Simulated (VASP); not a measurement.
# SrMg2 (Fd-3m) in VASP: settings compared

Aim: see how the results for SrMg2 move with the level of theory and the settings. Levels: PBEsol+D3(BJ), LDA. Tasks: relaxation of cell and atoms.

All numbers are computed with VASP 6.6.1; they aren't measurements. Logs are shortened: lines on timing, memory, paths and dates and some standing lists are left out, and cuts for length are marked.

### 1 The cell of the first run

The structure is cubic, space group Fd-3m (No. 227). The conventional cell has a = 9.090 Å, b = 9.090 Å, c = 9.090 Å, α = 90.00°, β = 90.00°, γ = 90.00°. Sr (site symmetry -43m) has 12 Mg at 3.77 Å and 4 Sr at 3.94 Å within 4.9 Å. Within 4.2 Å of Mg (site symmetry -3m) lie 6 Mg at 3.21 Å and 6 Sr at 3.77 Å.

### 2 Relaxation of cell and atoms, PBEsol+D3(BJ)

File INCAR:

```
PREC = Accurate
ENCUT = 600
EDIFF = 1E-6
ISMEAR = 1
SIGMA = 0.1
LREAL = False
LASPH = True
NELM = 100
ALGO = Normal
ISIF = 3
LWAVE = False
LCHARG = False
GGA = PS
IVDW = 12
IBRION = 2
NSW = 60
EDIFFG = -0.01
```

File KPOINTS:

```
Automatic mesh
0
Gamma
  4 4 4
```

File POSCAR:

```
SrMg2
1.0
    0.0000000000      4.5447570000      4.5447570000
    4.5447570000      0.0000000000      4.5447570000
    4.5447570000      4.5447570000      0.0000000000
Sr Mg
2 4
Direct
    0.5000000000      0.5000000000      0.5000000000
    0.7500000000      0.7500000000      0.7500000000
    0.1250000000      0.1250000000      0.6250000000
    0.1250000000      0.6250000000      0.1250000000
    0.6250000000      0.1250000000      0.1250000000
    0.1250000000      0.1250000000      0.1250000000
```

Potentials or basis: VASP PAW PBE potentials, release 64 (Sr_sv, Mg).

Started as:

```bash
cat potpaw_PBE.64/Sr_sv/POTCAR potpaw_PBE.64/Mg/POTCAR > POTCAR
mpirun -np 1 vasp_std > vasp.out
```

OUTCAR:

```text
PREC = Accurate
   ENCUT = 600
   EDIFF = 1E-6
   ISMEAR = 1
   LREAL = False
   LASPH = True
   NELM = 100
   ISIF = 3
   GGA = PS
   IVDW = 12
   IBRION = 2
   NSW = 60
   EDIFFG = -0.01
 IVDW          = 12

 ion  position               nearest neighbor table
   1  0.500  0.500  0.500-   6 3.77   6 3.77   6 3.77   3 3.77   4 3.77   5 3.77   4 3.77   5 3.77
                             3 3.77   3 3.77   5 3.77   4 3.77   2 3.94   2 3.94   2 3.94   2 3.94
   2  0.750  0.750  0.750-   3 3.77   4 3.77   5 3.77   6 3.77   6 3.77   6 3.77   3 3.77   5 3.77
                             5 3.77   3 3.77   4 3.77   4 3.77   1 3.94   1 3.94   1 3.94   1 3.94
   3  0.125  0.125  0.625-   6 3.21   4 3.21   5 3.21   6 3.21   4 3.21   5 3.21   1 3.77   2 3.77
                             1 3.77   2 3.77   1 3.77   2 3.77
   4  0.125  0.625  0.125-   6 3.21   3 3.21   3 3.21   5 3.21   6 3.21   5 3.21   1 3.77   2 3.77
                             1 3.77   2 3.77   1 3.77   2 3.77
   5  0.625  0.125  0.125-   6 3.21   3 3.21   4 3.21   3 3.21   4 3.21   6 3.21   1 3.77   2 3.77
                             2 3.77   1 3.77   2 3.77   1 3.77
   6  0.125  0.125  0.125-   3 3.21   4 3.21   5 3.21   3 3.21   4 3.21   5 3.21   1 3.77   2 3.77
                             1 3.77   2 3.77   1 3.77   2 3.77

  LATTYP: Found a face centered cubic cell.
 ALAT       =     9.0895140000

  Lattice vectors:

 A1 = (   0.0000000000,   4.5447570000,   4.5447570000)
 A2 = (   4.5447570000,   0.0000000000,   4.5447570000)
 A3 = (   4.5447570000,   4.5447570000,   0.0000000000)

Analysis of symmetry for initial positions (statically):
=====================================================================
 Subroutine PRICEL returns:
 Original cell was already a primitive cell.

 Routine SETGRP: Setting up the symmetry group for a
 face centered cubic supercell.

 Subroutine GETGRP returns: Found 48 space group operations
 (whereof 24 operations were pure point group operations)
 out of a pool of 48 trial point group operations.

The static configuration has the point symmetry T_d .
 The point group associated with its full space group is O_h .

Analysis of symmetry for dynamics (positions and initial velocities):
=====================================================================
 Subroutine PRICEL returns:
 Original cell was already a primitive cell.

 Routine SETGRP: Setting up the symmetry group for a
 face centered cubic supercell.

 Subroutine GETGRP returns: Found 48 space group operations
 (whereof 24 operations were pure point group operations)
 out of a pool of 48 trial point group operations.

The dynamic configuration has the point symmetry T_d .
 The point group associated with its full space group is O_h .

 Subroutine INISYM returns: Found 48 space group operations
 (whereof 24 operations are pure point group operations),
 and found     1 'primitive' translations

----------------------------------------------------------------------------------------

                                     Primitive cell

  volume of cell :     187.7422

  direct lattice vectors                    reciprocal lattice vectors
     0.000000000  4.544757000  4.544757000    -0.110016883  0.110016883  0.110016883
     4.544757000  0.000000000  4.544757000     0.110016883 -0.110016883  0.110016883
     4.544757000  4.544757000  0.000000000     0.110016883  0.110016883 -0.110016883

  length of vectors
     6.427256987  6.427256987  6.427256987     0.190554831  0.190554831  0.190554831

  position of ions in fractional coordinates (direct lattice)
     0.500000000  0.500000000  0.500000000
     0.750000000  0.750000000  0.750000000
     0.125000000  0.125000000  0.625000000
     0.125000000  0.625000000  0.125000000
     0.625000000  0.125000000  0.125000000
     0.125000000  0.125000000  0.125000000

  ion indices of the primitive-cell ions
   primitive index   ion index
                 1           1
                 2           2
                 3           3
                 4           4
                 5           5
                 6           6

----------------------------------------------------------------------------------------

 KPOINTS: Automatic mesh

Automatic generation of k-mesh.
 Grid dimensions read from file:
 generate k-points for:    4    4    4

 Generating k-lattice:

  Cartesian coordinates                     Fractional coordinates (reciprocal lattice)
    -0.027504221  0.027504221  0.027504221     0.250000000  0.000000000  0.000000000
     0.027504221 -0.027504221  0.027504221     0.000000000  0.250000000  0.000000000
     0.027504221  0.027504221 -0.027504221     0.000000000  0.000000000  0.250000000

  Length of vectors
     0.047638708  0.047638708  0.047638708

  Shift w.r.t. Gamma in fractional coordinates (k-lattice)
     0.000000000  0.000000000  0.000000000

 Subroutine IBZKPT returns following result:
 ===========================================

 Found      8 irreducible k-points:

 Following reciprocal coordinates:
            Coordinates               Weight
  0.000000  0.000000  0.000000      1.000000
  0.250000  0.000000  0.000000      8.000000
  0.500000  0.000000  0.000000      4.000000
  0.250000  0.250000  0.000000      6.000000
  0.500000  0.250000  0.000000     24.000000
 -0.250000  0.250000  0.000000     12.000000
  0.500000  0.500000  0.000000      3.000000
 -0.250000  0.500000  0.250000      6.000000
   k-points           NKPTS =      8   k-points in BZ     NKDIM =      8   number of bands    NBANDS=     18
   number of dos      NEDOS =    301   number of ions     NIONS =      6
   total plane-waves  NPLWV = 157464
   dimension x,y,z NGX =    54 NGY =   54 NGZ =   54
   dimension x,y,z NGXF=   108 NGYF=  108 NGZF=  108
   ions per type =               2   4
   NGX,Y,Z   is equivalent  to a cutoff of  13.97, 13.97, 13.97 a.u.
   NGXF,Y,Z  is equivalent  to a cutoff of  27.94, 27.94, 27.94 a.u.
 SYSTEM =  unknown system
   PREC   = accura    normal or accurate (medium, high low for compatibility)
   ISTART =      0    job   : 0-new  1-cont  2-samecut
   ICHARG =      2    charge: 1-file 2-atom 10-const
   ISPIN  =      1    spin polarized calculation?
   LNONCOLLINEAR =      F non collinear calculations
   LSORBIT =      F    spin-orbit coupling
   LASPH  =      T    aspherical Exc in radial PAW
   ENCUT  =  600.0 eV  44.10 Ry    6.64 a.u.  12.84 12.84 12.84*2*pi/ulx,y,z
   NELM   =    100;   NELMIN=  2; NELMDL= -5     # of ELM steps
   EDIFF  = 0.1E-05   stopping-criterion for ELM
   LREAL  =      F    real-space projection
   EDIFFG = -.1E-01   stopping-criterion for IOM
   NSW    =     60    number of steps for IOM
   IBRION =      2    ionic relax: 0-MD 1-quasi-New 2-CG
   NFREE  =      1    steps in history (QN), initial steepest desc. (CG)
   ISIF   =      3    stress and relaxation
   ISYM   =      2    0-nonsym 1-usesym 2-fastsym
   POTIM  = 0.5000    time-step for ionic-motion
   TEBEG  =    0.0;   TEEND  =   0.0 temperature during run
   PSTRESS=    0.0 pullay stress
   NELECT =      28.0000    total number of electrons
   NUPDOWN=      -1.0000    fix difference up-down
   EMIN   =  10.00;   EMAX   =-10.00  energy-range for DOS
   EFERMI =   0.00;   METHOD = LEGACY
   ISMEAR =     1;   SIGMA  =   0.10  broadening in eV -4-tet -1-fermi 0-gaus
   EFERMI_NEDOS =   21; number of points for ismear=-14 and -15
   IALGO  =     38    algorithm
   IMIX   =      4    mixing-type and parameters
     AMIX     =   0.40;   BMIX     =  1.00
     AMIX_MAG =   1.60;   BMIX_MAG =  1.00
  volume/ion in A,a.u.               =      31.29       211.16
  Fermi-wavevector in a.u.,A,eV,Ry     =   0.868174  1.640611 10.255069  0.753726
  Thomas-Fermi vector in A             =   1.986814
   LORBIT       =      0    0 simple, 1 ext, 2 COOP (PROOUT), +10 PAW based schemes
   GGA     = PS    functional components
   LHFCALC =     F    Hartree Fock is set to
   AEXX    =    0.0000 exact exchange contribution
   IVDW    =    12    specifies the selected vdW correction
   LEPSILON=     F    determine dielectric tensor
   LRPA    =     F    only Hartree local field effects (RPA)
 conjugate gradient relaxation of ions
 non-spin polarized calculation
 Methfessel and Paxton  Order N= 1 SIGMA  =   0.10
  energy-cutoff  :      600.00
  volume of cell :      187.74
 maximum number of plane-waves:      6314
 NGX is ok and might be reduce to    54
   NGX = 25   NGY = 25   NGZ = 25

--------------------------------------- Ionic step        1  -------------------------------------------

 number of electron      28.0000000 magnetization

 Free energy of the ion-electron system (eV)
  ---------------------------------------------------
  ext. energy  EPLUGINS =         0.00000000
  ---------------------------------------------------
  free energy    TOTEN  =       -11.13638941 eV

  energy without entropy =      -11.12383402  energy(sigma->0) =      -11.13220428

------------------------ aborting loop because EDIFF is reached ----------------------------------------

 Edisp (eV)   -1.53012

 E8    (eV) :    -1.0839

  FORCE on cell =-STRESS in cart. coord.  units (eV):
  Direction    XX          YY          ZZ          XY          YZ          ZX
  --------------------------------------------------------------------------------------
  -------------------------------------------------------------------------------------
  Total      -2.38150    -2.38150    -2.38150    -0.00000     0.00000    -0.00000
  in kB     -20.32350   -20.32350   -20.32350    -0.00000     0.00000    -0.00000
  external pressure =      -20.32 kB  Pullay stress =        0.00 kB
[... 69 lines left out ...]
  energy  without entropy=      -12.7422858427  energy(sigma->0) =      -12.75171900

--------------------------------------- Ionic step        3  -------------------------------------------

 number of electron      28.0000000 magnetization

 Free energy of the ion-electron system (eV)
  ---------------------------------------------------
  ext. energy  EPLUGINS =         0.00000000
  ---------------------------------------------------
  free energy    TOTEN  =       -11.10308047 eV

  energy without entropy =      -11.08854910  energy(sigma->0) =      -11.09823668

 E-fermi :   2.4692     XC(G=0):  -8.4805

 val. band max:        2.4400698267   @ k =  -0.2500   0.2500   0.0000
 cond. band min:       2.4806840338   @ k =   0.5000   0.2500   0.0000
 fundamental gap:      0.0406142070
 Fermi energy:         2.4691950072

 k-point     1 :       0.0000    0.0000    0.0000
  band No.  band energies     occupation
      1     -33.2749      2.00000
      2     -33.2346      2.00000
      3     -15.4010      2.00000
      4     -15.4010      2.00000
      5     -15.4010      2.00000
      6     -15.2447      2.00000
[... 10 lines left out ...]
     17       2.2175      2.00215
     18       2.2175      2.00215
[... 182 lines left out ...]
  FREE ENERGIE OF THE ION-ELECTRON SYSTEM (eV)
  ---------------------------------------------------
  free  energy   TOTEN  =       -12.7640236331 eV

  energy  without entropy=      -12.7494922598  energy(sigma->0) =      -12.75917984

 reached required accuracy - stopping structural energy minimisation
```

Wall time 96 s (1 thread of Intel Xeon Platinum 8488C (Sapphire Rapids), shared host); peak memory 0.43 GiB.

What came out:

- Free energy: -12.7640 eV
- Relaxed volume: 28.92 Å³/atom
- Relaxed cell: a = 6.261 Å, b = 6.261 Å, c = 6.261 Å, α = 60.00°, β = 60.00°, γ = 60.00°
- Space group after relaxing (to 0.1 Å): Fd-3m (No. 227)
- Energy gained by relaxing: 16.3 meV/atom
- Ionic steps: 3
- Pressure after relaxing: 0.0 GPa
- Dispersion energy per atom: -0.277 eV

The path:
```
step  energy change (eV)  largest force (eV/Å)  pressure (GPa)  volume (Å³)
   1              0.0000                0.0000           -2.03       187.74
   2             -0.0899                0.0000           -0.62       177.16
   3             -0.0975                0.0000           -0.04       173.53
```

Final structure:
```
CELL_PARAMETERS angstrom
0.00000 4.42709 4.42709
4.42709 0.00000 4.42709
4.42709 4.42709 0.00000
ATOMIC_POSITIONS crystal
Sr 0.50000 0.50000 0.50000
Sr 0.75000 0.75000 0.75000
Mg 0.12500 0.12500 0.62500
Mg 0.12500 0.62500 0.12500
Mg 0.62500 0.12500 0.12500
Mg 0.12500 0.12500 0.12500
```

Levels at points of the mesh, in eV from the Fermi level:
| k point | band 10 | band 11 | band 12 | band 13 | band 14 | band 15 | band 16 | band 17 | band 18 |
| --- | --- | --- | --- | --- | --- | --- | --- | --- | --- |
| (0.00, 0.00, 0.00) | -1.10 | -0.57 | -0.57 | -0.57 | -0.55 | -0.55 | -0.55 | -0.25 | -0.25 |
| (0.50, 0.00, 0.00) | -3.96 | -1.48 | -1.48 | -1.21 | -0.06 | -0.06 | 0.59 | 1.06 | 1.06 |
| (0.50, 0.50, 0.00) | -4.08 | -1.64 | -1.64 | -1.61 | -1.61 | 1.40 | 1.40 | 1.79 | 1.79 |

Caveat: the highest band isn't always empty, so the run may have too few bands; the PAW data sets were made with another functional, which shifts forces and pressure a little.

(Continued in part 2 of 2.)

In VASP's log, the TOTEN of an electronic step leaves out the dispersion correction, which the final TOTEN includes.

Follow-up:

The output of one of the VASP runs behind these results (SrMg2, PBEsol+D3(BJ), 4×4×4 mesh) holds a warning:

```
Your highest band is occupied at some k-points! Unless you are
performing a calculation for an insulator or semiconductor, without
unoccupied bands, you have included TOO FEW BANDS!! Please increase
the parameter NBANDS in file INCAR to ensure that the highest band
is unoccupied at all k-points. It is always recommended to include
a few unoccupied bands to accelerate the convergence of
molecular-dynamics runs (even for insulators or semiconductors),
since the presence of unoccupied bands improves wavefunction
prediction and helps to suppress 'band-crossings'.
```

With 18 bands the highest one wasn't always empty. A run without an empty band can't tell whether further states should be occupied, and if they should, its results are off.

So the calculation was run again with this line in the INCAR, and nothing else changed:

```
NBANDS = 26
```

The warning no longer appears.

|  | first run | second run |
| --- | --- | --- |
| energy per atom, σ → 0 (eV) | -2.1265 | -2.1265 |
| relaxed volume per atom (Å³) | 28.92 | 28.92 |
| relaxed length of the first cell vector (Å) | 6.261 | 6.261 |

Here the values hardly move, which could only be known by checking.

Both runs used VASP 6.6.1, the later one in a build with local bug fixes. The second took 138 s on one core of an Intel Xeon Platinum 8259CL, on a shared host.
